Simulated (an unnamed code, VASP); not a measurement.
# TiO2: VASP beside the unnamed code, part 3 of 3

Aim: how closely do two programs agree when they are given the same cell, functional and k mesh? The cell is taken from a series of runs on this material, whose earlier steps may have relaxed, scaled, displaced or heated it; both programs get it as it stands.

VASP 6.6.1 and the unnamed code.

So far: Starting point; the unnamed code: zone-centre phonons, PBE, pair 1; VASP: zone-centre phonons, PBE, pair 1; Side by side.

## (5) the unnamed code: zone-centre phonons, PBE, pair 2

Level of this step: the unnamed code beside VASP: Kohn-Sham DFT, plane waves, PBE (unnamed code).

Second derivatives magnify differences that forces hide, and they need a tight electronic threshold.

The cell is taken from a series of runs on this material, whose earlier steps may have relaxed, scaled, displaced or heated it; both programs get it as it stands.

File input.yaml:

```yaml
crystal:
  lattice:
    - [3.0789509402, 0.0, 0.0]
    - [-1.5394754701, 2.6664497312, 0.0]
    - [0.0, 0.0, 28.308]
  atoms:
    - { symbol: Ti, position: [0.0, 0.0, 0.3532570298] }
    - { symbol: O, position: [0.3333333333, 0.6666666667, 0.3860370484] }
    - { symbol: O, position: [0.6666666667, 0.3333333333, 0.3204770112] }
  periodic: [true, true, false]
kpoints:
  mp_grid: { grid: [9, 9, 1] }
hamiltonian:
  xc: pbe
  pseudopotentials: { kind: paw, paw: { folder: soft_1 } }
scf:
  occupations: { method: fixed }
output:
  eigenvalues: true
phonons:
  method: dfpt
```

The run is started by

```console
dft run input.yaml --threads 4 --pin off --max-ram 16384MiB --backend cpu --events-out ev --progress --plain --runs-dir out
```

Numbers of over 12 decimals in the logs are rounded to 6 here.

The log of the run:

```text
[...]
Crystal: 3 atoms, lattice volume = 232.405 Å³
Basis set: ecut = 420 eV, 4511 PW (Γ), exchange–correlation on 48×48×384 points (8 copies of the dense FFT grid, shifted against one another)
Bands: 16, of which v1, the nominal top of the filled ones, is band 12 counted from 1 (11 counted from 0)
Symmetry: 12 space group operations
[...]
k-point 2: bands = [... 8 lower, -11.0297, -9.7995, -9.0220, -8.1344, -5.1509, -4.8972, -4.2074, -2.4365]
  k-point 24: bands = [... 8 lower, -10.6944, -9.7767, -9.7024, -8.3017, -4.9909, -4.6972, -4.4669, -2.3871]
[...]
ASR residual: 4.989e-5 → 0.000e0 eV/Å²; symmetrization residual: 5.437e-6 eV/Å²
[...]
ASR residual per site (eV/Å²): 1.41e-5 4.60e-5 4.99e-5
  Γ frequencies (cm⁻¹): -155.33 -155.33 0.00 0.00 0.00 461.20 461.20 548.72 578.22
[...]
[key lines of the parts left out:]
SCF converged after 16 iterations
Free energy (F): -3638.243493 eV
Fermi energy:    -8.078577 eV
```

Wall time 20 s (4 threads of Arm Neoverse V1, shared host); peak memory 0.79 GiB.

## (6) VASP: zone-centre phonons, PBE, pair 2

The same cell, functional and mesh now go to VASP, with its own data sets.

File INCAR:

```
SYSTEM = TiO2
PREC = Accurate
ENCUT = 600
EDIFF = 1E-08
NELM = 120
ISMEAR = 0
SIGMA = 0.01
LREAL = .FALSE.
ALGO = Normal
GGA = PE
NBANDS = 18
LASPH = .TRUE.
LORBIT = 11
LWAVE = .FALSE.
LCHARG = .FALSE.
ISIF = 2
LDIPOL = .TRUE.
IDIPOL = 3
DIPOL = 0.5 0.5 0.353
LVHAR = .TRUE.
IBRION = 8
GGA_COMPAT = .FALSE.
EFERMI = MIDGAP
NELMDL = -8
KPAR = 2
```

File POSCAR:

```
TiO2
1.0
    3.0789509402      0.0000000000      0.0000000000
   -1.5394754701      2.6664497312      0.0000000000
    0.0000000000      0.0000000000     28.3080000000
Ti O
1 2
Direct
    0.0000000000      0.0000000000      0.3532570298
    0.3333333333      0.6666666667      0.3860370484
    0.6666666667      0.3333333333      0.3204770112
```

File KPOINTS:

```
Automatic mesh
0
Gamma
9 9 1
0 0 0
```

Potentials, in the order of the species: Ti_sv and O (PBE family, release 64).

The run is started by

```console
mpirun -np 2 vasp_std
```

The log of the run:

```text
[... set-up lines as in an earlier step ...]
 entering main loop
       N       E                     dE             d eps       ncg     rms          rms(c)
DAV:   1     0.238099948987E+03    0.23810E+03   -0.12393E+04   528   0.118E+03
DAV:   2     0.776014333585E+01   -0.23034E+03   -0.22208E+03   586   0.293E+02
DAV:   3    -0.336611640143E+02   -0.41421E+02   -0.41274E+02   670   0.126E+02
DAV:   4    -0.352052387438E+02   -0.15441E+01   -0.15419E+01   612   0.246E+01
[...]
DAV:  29    -0.264287622752E+02   -0.97165E-07   -0.15661E-09   370   0.428E-04    0.334E-05
DAV:  30    -0.264287623210E+02   -0.45752E-07    0.17973E-10   318   0.161E-04    0.441E-05
DAV:  31    -0.264287623259E+02   -0.48667E-08    0.64993E-10   324   0.593E-05
   1 F= -.26428762E+02 E0= -.26428762E+02  d E =0.000000E+00
 Linear response reoptimize wavefunctions to high precision
DAV:   1    -0.264287623322E+02   -0.63355E-08    0.61564E-10   336   0.715E-05
DAV:   2    -0.264287623322E+02    0.41837E-10    0.69685E-10   312   0.251E-05
 Linear response DOF=           4
 Linear response progress:
[...]
RMM:  16    -0.362194180506E+00    0.22092E-07   -0.27278E-08  3802   0.178E-04    0.458E-06
RMM:  17    -0.362194110162E+00    0.70344E-07   -0.12025E-07  3731   0.114E-04    0.272E-06
RMM:  18    -0.362194115824E+00   -0.56622E-08    0.25765E-08  3768   0.774E-05    0.147E-06
 first order change of Fermi-energy  -0.25435E+00
 force on displaced ion       2 direction 1 :  -6.023   0.004  -0.001
 Linear response progress:
  Degree of freedom:   4/  4
       N       E                     dE             d eps       ncg     rms          rms(c)
RMM:   1    -0.419369572297E+00   -0.41937E+00    0.70565E-02   888   0.462E+00
RMM:   2    -0.388580318423E+00    0.30789E-01   -0.19763E-02   843   0.103E+00    0.301E-01
RMM:   3    -0.389452451706E+00   -0.87213E-03   -0.77271E-03   847   0.519E-01    0.209E-01
RMM:   4    -0.389319483884E+00    0.13297E-03   -0.19443E-03   858   0.288E-01    0.914E-02
[...]
RMM:  25    -0.390252459467E+00   -0.36532E-07    0.86353E-08  1005   0.376E-05    0.762E-07
RMM:  26    -0.390252477686E+00   -0.18219E-07    0.42660E-09  1027   0.325E-05    0.332E-07
RMM:  27    -0.390252484623E+00   -0.69370E-08    0.52473E-08   942   0.300E-05    0.202E-07
 first order change of Fermi-energy  -0.18405E+01
 force on displaced ion       2 direction 3 :  -0.000   0.000  -6.386
 Linear response finished
```

OUTCAR, selected parts (step 6):

```text
  Total       -2.5939046     -2.5939046      0.0035989     -0.0000000      0.0000000     -0.0000000
  in kB      -17.8821293    -17.8821293      0.0248108     -0.0000000      0.0000000     -0.0000000
  external PRESSURE =     -11.9131493 kB  Pullay stress =       0.0000000 kB

 POSITION                                       TOTAL-FORCE (eV/Angst)
 -----------------------------------------------------------------------------------
      0.00000      0.00000     10.00000         0.000000      0.000000     -0.000000
     -0.00000      1.77763     10.92794        -0.000000      0.000000      0.046666
      1.53948      0.88882      9.07206         0.000000     -0.000000     -0.046666
 -----------------------------------------------------------------------------------
    total drift:                               -0.000000     -0.000000     -0.000011

[... 2 further parts left out ...]
```

## (7) Differences

The two programs side by side:

```
                              quantity  unnamed   VASP  difference
frequency 1 of the sorted lists (cm⁻¹)  -155.3  -379.1      +223.8
```

That frequency is where the two lists differ most. Here are all the zone-centre modes by rising frequency (cm⁻¹; imaginary ones negative). Three are rigid translations and should lie at zero:

```
program                                                         modes
 unnamed    -155.3, -155.3, 0.0, 0.0, 0.0, 461.2, 461.2, 548.7, 578.2
   VASP  -379.1, -139.1, -139.1, 0.3, 0.3, 465.1, 465.1, 550.2, 621.3
```

Not compared: the zone-centre modes one by one (VASP has an acoustic mode far from zero). Where the cell holds vacuum, a pressure given here is an average over it and none of the material.

## (8) Results

```json
{
  "r.m.s. difference of the optical zone-centre modes, each program's sorted by frequency (zone-centre phonons, PBE, pair 1)": "90 cm⁻¹",
  "difference in optical mode 6 (zone-centre phonons, PBE, pair 1)": "-6.4 %",
  "difference in frequency 1 of the sorted lists (zone-centre phonons, PBE, pair 2)": "224 cm⁻¹"
}
```

In words: The r.m.s. difference of the optical zone-centre modes, each program's sorted by frequency is 90 cm⁻¹ (zone-centre phonons, PBE, pair 1). Among the rows given in per cent, the largest difference of the zone-centre phonons, PBE, pair 1 pair is in optical mode 6, -6.4 %. What causes the difference of the zone-centre phonons, PBE, pair 1 pair stays open here. What causes the difference of the zone-centre phonons, PBE, pair 2 pair stays open here. Such differences can come from data sets, numerical settings and the points named under the comparisons, not from the functional's error against experiment.

## Correction: the dipole correction in a response run

Step 3, named below, is in an earlier part.

The input of VASP's phonon run in step 6 combines linear response (IBRION = 8) with the dipole correction (LDIPOL). VASP doesn't warn of that, but in this version the combination can spoil the modes that move atoms along the normal. The modes show it: a free slab can be moved in any direction at no cost, so three of them must be zero, yet only two lie within 10 cm⁻¹ of zero.

The rerun leaves the dipole correction out. Changes to INCAR:

```diff
-LDIPOL = .TRUE.
-IDIPOL = 3
-DIPOL = 0.5 0.5 0.353
-LVHAR = .TRUE.
-KPAR = 2
+KPAR = 4
```

KPAR shares the k points among the ranks. The runs of the test:

| run | LDIPOL |
| --- | --- |
| first run | on |
| rerun | off |
| finite displacements | on |

The modes in cm⁻¹, with imaginary ones negative and each column sorted, so that a row need not be the same vibration throughout:

| no. | first run | rerun | finite displacements | unnamed code, unchanged |
| --- | --- | --- | --- | --- |
| 1 | -379.1 | -139.1 | -137.6 | -155.3 |
| 2 | -139.1 | -139.1 | -137.6 | -155.3 |
| 3 | -139.1 | 0.0 | -0.1 | 0.0 |
| 4 | 0.3 | 0.3 | 0.1 | 0.0 |
| 5 | 0.3 | 0.3 | 0.1 | 0.0 |
| 6 | 465.1 | 465.1 | 464.7 | 461.2 |
| 7 | 465.1 | 465.1 | 464.7 | 461.2 |
| 8 | 550.2 | 548.9 | 548.8 | 548.7 |
| 9 | 621.3 | 575.8 | 578.8 | 578.2 |

Finite displacements (IBRION = 6) are an independent check, and do work with the dipole correction. Row by row, the rerun and that check differ by at most 3.1 cm⁻¹. Differences are taken before rounding. The first run was on 2 MPI ranks of Intel Xeon Platinum 8375C at 2.90GHz (Ice Lake), shared host. The new runs used another build of VASP 6.6.1, on 4 MPI ranks of AMD EPYC (Zen 3) in a virtual machine, shared host.

The same test was made on these other runs of the study (modes are numbered from the lowest):

| run | quantity | first | rerun |
| --- | --- | --- | --- |
| PBE phonon run, first cell vector 2.989 Å (step 3) | mode 1 (cm⁻¹) | -386.3 | -170.7 |
|  | mode 2 (cm⁻¹) | -148.3 | -3.6 |

Row by row, the first run and the rerun differ most at no. 1 (-379.1 against -139.1 cm⁻¹), no. 3 (-139.1 against 0.0 cm⁻¹) and no. 9 (621.3 against 575.8 cm⁻¹). Row by row, the rerun and the unnamed code differ most at no. 1 (-139.1 against -155.3 cm⁻¹) and no. 2 (-139.1 against -155.3 cm⁻¹).

The new values don't simply replace the first ones:

- PBE phonon run, first cell vector 2.989 Å (step 3). Row by row, its rerun and a check by finite displacements differ most at no. 5 (12.3 against 19.8 cm⁻¹). Those frequencies stay in doubt.

[Lines on the potential files, build, host, timing and source positions are cut from VASP's logs without a mark.]

[Logs are printed without paths, hosts, clocks, repeated set-up lines and the standing remarks that a program may print on its own settings, such as how far it seeks lower states.]

[Hosts, paths, dates, database ids (printed as entryN), source tags and the programs' standing remarks are cut or masked in the printed files.]

[VASP runs that did not converge can be left out without a line of their own.]
